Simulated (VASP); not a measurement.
# Quasiparticle energies of BN in VASP, part 6 of 8

Aim: the quasiparticle gap of BN, and what it costs to get it. The cell has space group Fmm2, a computed entry that need not be the common form of this compound. The start is a computed cell from the Materials Project.

VASP 6.6.1, plane waves and PAW; the level of theory is named at each step.

So far, quasiparticle gap on the mesh (eV): step 4 (evGW0, evGW0 on LDA) 5.71; step 5 (evGW, evGW on LDA) 6.21. Also gap on the k-mesh (eV): step 3 (empty bands, functional LDA) 3.65.

## (6) QPGW0 (continued)

Level of this step: QPGW0 on LDA; plane waves and PAW (N_GW, B_GW) (VASP).

OUTCAR, selected parts (step 6):

```text
   NELECT =       8.0000    total number of electrons

 E-fermi :   3.7197

 QP shifts <psi_nk| G(iteration)W_0 |psi_nk>: iteration 1
 k-point   1 :       0.0000    0.0000    0.0000
  band No. DFT-energies  QP-energies  QP-e(diag)   sigma(DFT)    Z            occupation
      1     -15.7649     -17.7682     -17.7539     -18.5285       0.7197       2.0000
      2      -2.6156      -3.7338      -3.6956      -4.0837       0.7357       2.0000
      3       0.4575      -0.6316      -0.6260      -0.9098       0.7924       2.0000
      4       0.4653      -0.6263      -0.6262      -0.9095       0.7939       2.0000
      5       6.4053       7.0654       7.0719       7.2005       0.8383       0.0000
      6      13.2890      15.1236      15.1415      15.5914       0.8046       0.0000
      7      13.3506      15.2108      15.2104      15.6674       0.8027       0.0000
      8      14.7028      16.2335      16.2530      16.7891       0.7430       0.0000
    ...

 k-point   2 :       0.1667    0.0000   -0.0000
  band No. DFT-energies  QP-energies  QP-e(diag)   sigma(DFT)    Z            occupation
      1     -15.2170     -17.2438     -17.2268     -17.9682       0.7305       2.0000
      2      -2.0855      -3.1888      -3.1581      -3.5269       0.7441       2.0000
      3      -1.4709      -2.7431      -2.7350      -3.0993       0.7762       2.0000
      4      -0.4298      -1.5805      -1.5715      -1.8766       0.7891       2.0000
      5       7.5519       8.2758       8.2872       8.4375       0.8303       0.0000
      6      12.9298      14.3256      14.3709      14.8568       0.7479       0.0000
      7      13.1140      14.7034      14.7182      15.1237       0.7982       0.0000
      8      15.5019      17.3977      17.4121      17.9283       0.7872       0.0000
    ...

 QP shifts <psi_nk| G(iteration)W_0 |psi_nk>: iteration 2
 k-point   1 :       0.0000    0.0000    0.0000
  band No. DFT-energies  QP-energies  QP-e(diag)   sigma(DFT)    Z            occupation
      1     -17.7682     -18.3388     -18.3273     -18.5398       0.7246       2.0000
      2      -3.7338      -4.0053      -3.9911      -4.0824       0.7381       2.0000
      3      -0.6316      -0.8802      -0.8791      -0.9414       0.7991       2.0000
      4      -0.6263      -0.8705      -0.8705      -0.9319       0.7989       2.0000
      5       7.0654       7.1567       7.1530       7.1693       0.8432       0.0000
      6      15.1236      15.3677      15.3746      15.4350       0.8060       0.0000
      7      15.2108      15.4614      15.4610      15.5219       0.8040       0.0000
      8      16.2335      16.5551      16.5658      16.6775       0.7485       0.0000
    ...

 QP shifts <psi_nk| G(iteration)W_0 |psi_nk>: iteration 3
 k-point   1 :       0.0000    0.0000    0.0000
  band No. DFT-energies  QP-energies  QP-e(diag)   sigma(DFT)    Z            occupation
      1     -18.3388     -18.5224     -18.5131     -18.5806       0.7211       2.0000
      2      -4.0053      -4.0992      -4.0885      -4.1178       0.7394       2.0000
      3      -0.8802      -1.0127      -1.0120      -1.0452       0.7986       2.0000
      4      -0.8705      -1.0038      -1.0038      -1.0373       0.7988       2.0000
      5       7.1567       7.1837       7.1787       7.1827       0.8438       0.0000
      6      15.3677      15.3686      15.3734      15.3747       0.8087       0.0000
      7      15.4614      15.4628      15.4623      15.4625       0.8065       0.0000
      8      16.5551      16.5722      16.5801      16.5880       0.7599       0.0000
    ...

 QP shifts <psi_nk| G(iteration)W_0 |psi_nk>: iteration 4
 k-point   1 :       0.0000    0.0000    0.0000
  band No. DFT-energies  QP-energies  QP-e(diag)   sigma(DFT)    Z            occupation
      1     -18.5224     -18.5943     -18.5836     -18.6073       0.7206       2.0000
      2      -4.0992      -4.1363      -4.1257      -4.1350       0.7388       2.0000
      3      -1.0127      -1.0813      -1.0805      -1.0976       0.7982       2.0000
      4      -1.0038      -1.0735      -1.0734      -1.0910       0.7988       2.0000
      5       7.1837       7.2035       7.1989       7.2017       0.8438       0.0000
      6      15.3686      15.3462      15.3512      15.3471       0.8086       0.0000
      7      15.4628      15.4403      15.4400      15.4345       0.8064       0.0000
      8      16.5722      16.5462      16.5539      16.5482       0.7594       0.0000
    ...

[... 16 parts as in an earlier step ...]

[... 29 further parts left out ...]
```

This step gave:

```
quasiparticle gap on the mesh                 : 5.939 eV
smallest direct quasiparticle gap on the mesh : 6.916 eV
```

QP gap by iteration, by row:

| iteration | gap (eV) | direct gap (eV) |
| --- | --- | --- |
| 1 | 5.408 | 6.332 |
| 2 | 5.738 | 6.711 |
| 3 | 5.876 | 6.857 |
| 4 | 5.939 | 6.916 |

GW takes the gap from 3.649 to 5.939 eV. That is +226 meV against evGW0 on LDA. The last pass still moved it by +63 meV. The mesh misses a band edge: at the starting level the path gave a gap 0.08 eV smaller. The value holds for 104 bands, ENCUTGW = 180 eV and this mesh, and isn't shown to be converged in them.

## (7) G0W0, one more run, GW level G0W0

This step: G0W0 on LDA; plane waves and PAW (N_GW, B_GW) (VASP 6.6.1).

A run with a slip in its input follows, to show how it looks in the output.

File INCAR:

```
SYSTEM = BN
PREC = Accurate
ENCUT = 450
ISMEAR = 0
SIGMA = 0.01
LREAL = .FALSE.
GGA = CA
NBANDS = 104
ALGO = EVGW0
NELMGW = 1
ENCUTGW = 180
NOMEGA = 48
PRECFOCK = Fast
NBANDSGW = 12
LWAVE = .FALSE.
LCHARG = .FALSE.
```

File POSCAR:

```
BN
1.0
    0.0000000000      3.4953158300      2.1660912400
    1.2516321000      0.0000000000      2.1660912400
    1.2516321000      3.4953158300      0.0000000000
N B
1 1
Direct
    0.6666513400      0.6666513400      0.3333486600
    0.0000486500      0.0000486500      0.9999513500
```

File KPOINTS:

```
Automatic mesh
0
Gamma
6 6 6
0 0 0
```

Potentials, in the order of the species: N_GW and B_GW (LDA family, release 64).

On the command line:

```bash
> mpirun -np 4 vasp_std
```

The log of the run:

```text
[banner, memory and clock lines left out]
running    4 mpi-ranks, on    1 nodes
 distrk:  each k-point on    4 cores,    1 groups
 distr:  one band on    1 cores,    4 groups

 POSCAR found type information on POSCAR N B
 POSCAR found :  2 types and       2 ions
 [... a notice as in an earlier step ...]

 LDA part: xc-table for (Slater(with rela. corr.)+CA(PZ))
 , standard interpolation
 POSCAR, INCAR and KPOINTS ok, starting setup
 FFT: planning ... GRIDC
 FFT: planning ... GRID_SOFT
 FFT: planning ... GRID
 WAVECAR not read
 available memory per node:     94.24 GB, setting MAXMEM to     96503

 The Fermi energy was updated, please check that it is located mid-gap
 values below the HOMO (VB) or above the LUMO (CB) will cause erroneous energies
 E-fermi :  46.4555

 calculate exact exchange contribution
|                                                                             |
|           W    W    AA    RRRRR   N    N  II  N    N   GGGG   !!!           |
|           W    W   A  A   R    R  NN   N  II  NN   N  G    G  !!!           |
|           W    W  A    A  R    R  N N  N  II  N N  N  G       !!!           |
|           W WW W  AAAAAA  RRRRR   N  N N  II  N  N N  G  GGG   !            |
|           WW  WW  A    A  R   R   N   NN  II  N   NN  G    G                |
|           W    W  A    A  R    R  N    N  II  N    N   GGGG   !!!           |
|                                                                             |
|     The derivative of the wavefunctions with respect to k (WAVEDER) can     |
|     not be found. You should redo the groundstate calculation using         |
|     LOPTICS=.TRUE. in order to write the WAVEDER dataset. However for       |
|     metals, the present setting is ok.                                      |
|                                                                             |

|                                                                             |
|           W    W    AA    RRRRR   N    N  II  N    N   GGGG   !!!           |
|           W    W   A  A   R    R  NN   N  II  NN   N  G    G  !!!           |
|           W    W  A    A  R    R  N N  N  II  N N  N  G       !!!           |
|           W WW W  AAAAAA  RRRRR   N  N N  II  N  N N  G  GGG   !            |
|           WW  WW  A    A  R   R   N   NN  II  N   NN  G    G                |
|           W    W  A    A  R    R  N    N  II  N    N   GGGG   !!!           |
|                                                                             |
|     Automatic setting of frequency mesh for GW failed. Frequency mesh       |
|     properly not suitable for determining QP energies. Consider             |
|     increasing number of kpoints.                                           |
|                                                                             |

energies w=
    0.000    0.000    1.332    0.000    2.659    0.000    3.975    0.000
    5.278    0.000    6.564    0.000    7.829    0.000    9.073    0.000
   10.294    0.000   11.494    0.000   12.673    0.000   13.833    0.000
   14.975    0.000   16.103    0.000   17.220    0.000   18.329    0.000
   19.434    0.000   20.539    0.000   21.647    0.000   22.765    0.000
   23.896    0.000   25.047    0.000   26.222    0.000   27.429    0.000
   28.675    0.000   29.968    0.000   31.317    0.000   32.733    0.000
   34.229    0.000   35.820    0.000   37.523    0.000   39.359    0.000
   41.353    0.000   43.538    0.000   45.952    0.000   48.645    0.000
   51.680    0.000   55.139    0.000   59.132    0.000   63.806    0.000
   69.365    0.000   76.101    0.000   84.442    0.000   95.050    0.000
  108.991    0.000  128.117    0.000  155.935    0.000  200.000    0.000
 responsefunction array rank=     112
 LDA part: xc-table for (Slater(with rela. corr.)+CA(PZ))
 , standard interpolation

 min. memory requirement per mpi rank    194.8 MB, per node    779.3 MB

 allocating  12 responsefunctions rank=   112
 shmem allocating  48 responsefunctions rank=   112
 response function shared by NCSHMEM nodes    1
 Doing           12  frequencies on each core in blocks of           48
NQ=   1    0.0000    0.0000    0.0000,
|.........|.........|.........|.........|.........|.........|.........|.........
 performed        205000 updates of chi_q(r,r)
[... 21 lines left out ...]
NQ=   7    0.5000    0.1667    0.0000,
|.........|.........|.........|.........|.........|.........|.........|.........
 performed       3405000 updates of chi_q(r,r)
[... 3 lines left out ...]
 performed       4034000 updates of chi_q(r,r)
 total number of BLAS operations        345.44 Gflops
NQ=   9   -0.1667    0.1667    0.0000,
|.........|.........|.........|.........|.........|.........|.........|.........
 performed       4473000 updates of chi_q(r,r)
 total number of BLAS operations        381.30 Gflops
NQ=  10    0.3333    0.3333    0.0000,
|.........|.........|.........|.........|.........|.........|.........|.........
 performed       4750000 updates of chi_q(r,r)
 total number of BLAS operations        405.76 Gflops
NQ=  11    0.5000    0.3333    0.0000,
|.........|.........|.........|.........|.........|.........|.........|.........
 performed       5378000 updates of chi_q(r,r)
 total number of BLAS operations        458.11 Gflops
NQ=  12   -0.3333    0.3333    0.0000,
|.........|.........|.........|.........|.........|.........|.........|.........
 performed       5816000 updates of chi_q(r,r)
 total number of BLAS operations        496.82 Gflops
NQ=  13    0.5000    0.5000    0.0000,
|.........|.........|.........|.........|.........|.........|.........|.........
 performed       6020000 updates of chi_q(r,r)
 total number of BLAS operations        514.53 Gflops
NQ=  14    0.1667    0.0000    0.1667,
|.........|.........|.........|.........|.........|.........|.........|.........
 performed       6328000 updates of chi_q(r,r)
 total number of BLAS operations        540.73 Gflops
NQ=  15    0.3333   -0.0000    0.1667,
|.........|.........|.........|.........|.........|.........|.........|.........
 performed       6956000 updates of chi_q(r,r)
 total number of BLAS operations        597.24 Gflops
NQ=  16    0.5000    0.0000    0.1667,
|.........|.........|.........|.........|.........|.........|.........|.........
 performed       7585000 updates of chi_q(r,r)
 total number of BLAS operations        652.74 Gflops
NQ=  17   -0.3333    0.0000    0.1667,
|.........|.........|.........|.........|.........|.........|.........|.........
 performed       8214000 updates of chi_q(r,r)
 total number of BLAS operations        710.42 Gflops
NQ=  18   -0.1667    0.0000    0.1667,
|.........|.........|.........|.........|.........|.........|.........|.........
 performed       8618000 updates of chi_q(r,r)
 total number of BLAS operations        746.81 Gflops
NQ=  19    0.0000    0.1667    0.1667,
|.........|.........|.........|.........|.........|.........|.........|.........
 performed       8917000 updates of chi_q(r,r)
 total number of BLAS operations        772.26 Gflops
NQ=  20    0.3333    0.1667    0.1667,
|.........|.........|.........|.........|.........|.........|.........|.........
 performed       9350000 updates of chi_q(r,r)
 total number of BLAS operations        809.08 Gflops
NQ=  21    0.5000    0.1667    0.1667,
|.........|.........|.........|.........|.........|.........|.........|.........
 performed       9979000 updates of chi_q(r,r)
 total number of BLAS operations        863.50 Gflops
NQ=  22   -0.3333    0.1667    0.1667,
|.........|.........|.........|.........|.........|.........|.........|.........
 performed      10608000 updates of chi_q(r,r)
 total number of BLAS operations        920.06 Gflops
NQ=  23   -0.1667    0.1667    0.1667,
|.........|.........|.........|.........|.........|.........|.........|.........
 performed      11236000 updates of chi_q(r,r)
 total number of BLAS operations        973.44 Gflops
NQ=  24    0.5000    0.3333    0.1667,
|.........|.........|.........|.........|.........|.........|.........|.........
 performed      11670000 updates of chi_q(r,r)
 total number of BLAS operations       1009.64 Gflops
NQ=  25   -0.3333    0.3333    0.1667,
|.........|.........|.........|.........|.........|.........|.........|.........
 performed      12299000 updates of chi_q(r,r)
 total number of BLAS operations       1063.03 Gflops
NQ=  26   -0.1667    0.3333    0.1667,
|.........|.........|.........|.........|.........|.........|.........|.........
 performed      12738000 updates of chi_q(r,r)
 total number of BLAS operations       1104.00 Gflops
NQ=  27    0.3333    0.5000    0.1667,
|.........|.........|.........|.........|.........|.........|.........|.........
 performed      13142000 updates of chi_q(r,r)
 total number of BLAS operations       1137.01 Gflops
NQ=  28   -0.3333    0.5000    0.1667,
|.........|.........|.........|.........|.........|.........|.........|.........
 performed      13451000 updates of chi_q(r,r)
 total number of BLAS operations       1163.79 Gflops
NQ=  29    0.3333   -0.3333    0.1667,
|.........|.........|.........|.........|.........|.........|.........|.........
 performed      14080000 updates of chi_q(r,r)
 total number of BLAS operations       1220.37 Gflops
NQ=  30    0.5000   -0.3333    0.1667,
|.........|.........|.........|.........|.........|.........|.........|.........
 performed      14379000 updates of chi_q(r,r)
 total number of BLAS operations       1243.37 Gflops
NQ=  31    0.3333   -0.1667    0.1667,
|.........|.........|.........|.........|.........|.........|.........|.........
 performed      14818000 updates of chi_q(r,r)
 total number of BLAS operations       1281.41 Gflops
NQ=  32    0.3333    0.0000    0.3333,
|.........|.........|.........|.........|.........|.........|.........|.........
 performed      15126000 updates of chi_q(r,r)
 total number of BLAS operations       1308.09 Gflops
NQ=  33    0.5000   -0.0000    0.3333,
|.........|.........|.........|.........|.........|.........|.........|.........
 performed      15754000 updates of chi_q(r,r)
 total number of BLAS operations       1361.46 Gflops
NQ=  34   -0.3333    0.0000    0.3333,
|.........|.........|.........|.........|.........|.........|.........|.........
 performed      16158000 updates of chi_q(r,r)
 total number of BLAS operations       1395.79 Gflops
NQ=  35    0.5000    0.1667    0.3333,
|.........|.........|.........|.........|.........|.........|.........|.........
 performed      16591000 updates of chi_q(r,r)
 total number of BLAS operations       1434.05 Gflops
NQ=  36   -0.3333    0.1667    0.3333,
|.........|.........|.........|.........|.........|.........|.........|.........
 performed      17219000 updates of chi_q(r,r)
 total number of BLAS operations       1487.42 Gflops
NQ=  37   -0.1667    0.1667    0.3333,
|.........|.........|.........|.........|.........|.........|.........|.........
 performed      17623000 updates of chi_q(r,r)
 total number of BLAS operations       1523.73 Gflops
NQ=  38    0.0000    0.3333    0.3333,
|.........|.........|.........|.........|.........|.........|.........|.........
 performed      17922000 updates of chi_q(r,r)
 total number of BLAS operations       1549.16 Gflops
NQ=  39   -0.3333    0.3333    0.3333,
|.........|.........|.........|.........|.........|.........|.........|.........
 performed      18357000 updates of chi_q(r,r)
 total number of BLAS operations       1587.58 Gflops
NQ=  40   -0.1667    0.3333    0.3333,
|.........|.........|.........|.........|.........|.........|.........|.........
 performed      18986000 updates of chi_q(r,r)
 total number of BLAS operations       1645.24 Gflops
NQ=  41   -0.1667    0.5000    0.3333,
|.........|.........|.........|.........|.........|.........|.........|.........
 performed      19295000 updates of chi_q(r,r)
 total number of BLAS operations       1675.21 Gflops
NQ=  42    0.5000   -0.1667    0.3333,
|.........|.........|.........|.........|.........|.........|.........|.........
 performed      19594000 updates of chi_q(r,r)
 total number of BLAS operations       1701.15 Gflops
NQ=  43    0.5000    0.0000    0.5000,
|.........|.........|.........|.........|.........|.........|.........|.........
 performed      19796000 updates of chi_q(r,r)
 total number of BLAS operations       1718.68 Gflops
NQ=  44   -0.3333    0.1667    0.5000,
|.........|.........|.........|.........|.........|.........|.........|.........
 performed      20072000 updates of chi_q(r,r)
 total number of BLAS operations       1743.53 Gflops
NQ=  45   -0.1667    0.3333    0.5000,
|.........|.........|.........|.........|.........|.........|.........|.........
 performed      20350000 updates of chi_q(r,r)
 total number of BLAS operations       1767.62 Gflops
NQ=  46    0.0000    0.5000    0.5000,
|.........|.........|.........|.........|.........|.........|.........|.........
 performed      20554000 updates of chi_q(r,r)
 total number of BLAS operations       1786.02 Gflops
 resolving degeneracies of screened two electron integrals

 calculate QP shifts <psi_nk| G(iteration)W_0 |psi_nk>: iteration 1
 entering main loop
```

It took 1.9 min on 4 MPI ranks of Intel Xeon 6975P-C (Granite Rapids), shared host; peak memory 0.86 GiB.

## Going back to the frequency grid

The main run discussed here is from an earlier part, so its input isn't shown above.

One setting of the run of evGW0 on LDA for BN with 104 bands and a gap of 5.713 eV needs a second look, although the log doesn't warn of it: the frequency grid. With NOMEGA = 48 and the range left to VASP, the grid reaches 267 eV, and near 10 eV its points lie 0.80 eV apart. A coarse grid also brings a wide broadening, because the default CSHIFT goes as OMEGAMAX/NOMEGA, and that shifts the quasiparticle levels.

The cure is more frequencies, with the end of the grid's dense part (OMEGAMAX) set by hand. CSHIFT is fixed as well, or the broadening would change with every grid. After a fresh ground state and empty bands, the GW step runs with these changes:

```diff
-NOMEGA = 48
+NOMEGA = 384
+MAXMEM = 1400
+OMEGAMAX = 30
+CSHIFT = 0.2
```

MAXMEM only caps each rank's memory. The series that tests it:

| run | NOMEGA | OMEGAMAX (eV) | CSHIFT (eV) | spacing near 10 eV (eV) | gap (eV) | wall time |
| --- | --- | --- | --- | --- | --- | --- |
| first run | 48 | default | default | 0.80 | 5.713 | 8.4 min |
| the same again | 48 | default | default | 0.80 | 5.712 | 8.5 min |
| test | 192 | 30 | 0.4 | 0.30 | 5.700 | 10 min |
| test | 192 | 30 | 0.2 | 0.30 | 5.682 | 10 min |
| rerun | 384 | 30 | 0.2 | 0.15 | 5.683 | 11 min |

Doubling the grid from 192 to 384 points moves the gap by 1 meV. Halving the broadening from 0.4 to 0.2 eV moves it by 18 meV. So the frequency integration is now good to about 0.02 eV. The first run was on 4 MPI ranks of Intel Xeon 6975P-C (Granite Rapids), shared host. The new runs used another build of VASP 6.6.1, on 8 MPI ranks of AMD EPYC (Zen 3) in a virtual machine, shared host.

Each of these GW runs was repeated in this way:

| run | first gap (eV) | rerun (eV) | change (eV) | direct gap (eV) | NOMEGA | last doubling (eV) | wall time, on various hosts |
| --- | --- | --- | --- | --- | --- | --- | --- |
| evGW0 on LDA | 5.713 | 5.683 | -0.030 | 6.671 → 6.642 | 48 → 384 | +0.001 | 8.4 min (4 ranks) → 11 min (8 ranks) |
| evGW on LDA | 6.210 | 6.194 | -0.016 | 7.211 → 7.197 | 48 → 384 | -0.001 | 9.9 min (4 ranks) → 9 min (8 ranks) |
| QPGW0 on LDA | 5.939 | 5.898 | -0.041 | 6.916 → 6.862 | 48 → 384 | +0.004 | 34 min (4 ranks) → 29 min (4 ranks) |

The gaps move by -0.041 to -0.016 eV. The reruns' values replace the first ones, but for the doubts below. Any other number above that rests on the quasiparticle levels is still that of the coarse grid. The reruns keep the bands, response cutoff and k mesh of the first, so they say nothing about convergence in those.

- EvGW on LDA. The last of its 4 passes still moves the gap by 0.05 eV, so it hasn't reached self-consistency.
- QPGW0 on LDA. Iterated levels are sensitive to grid and broadening: over the finer runs of its series the gap ranges from 5.89 to 5.92 eV and the direct gap from 6.84 to 6.87 eV, so the rerun's is at least that uncertain. The last of its 4 passes still moves the gap by 0.06 eV, so it hasn't reached self-consistency.

(Continued in part 7 of 8.)

[Lines on the potential files, build, host, timing and source positions are cut from VASP's logs without a mark.]

[Logs are printed without paths, hosts, clocks, repeated set-up lines and the standing remarks that a program may print on its own settings, such as how far it seeks lower states.]

[Hosts, paths, dates, database ids (printed as entryN), source tags and the programs' standing remarks are cut or masked in the printed files.]

[Pressures printed for these runs are not shown converged in the cutoff: they can be off by several GPa and have the wrong sign.]

[In band tables of VASP the shares of atoms and orbitals are scaled to a sum of 1 inside the atoms' spheres.]
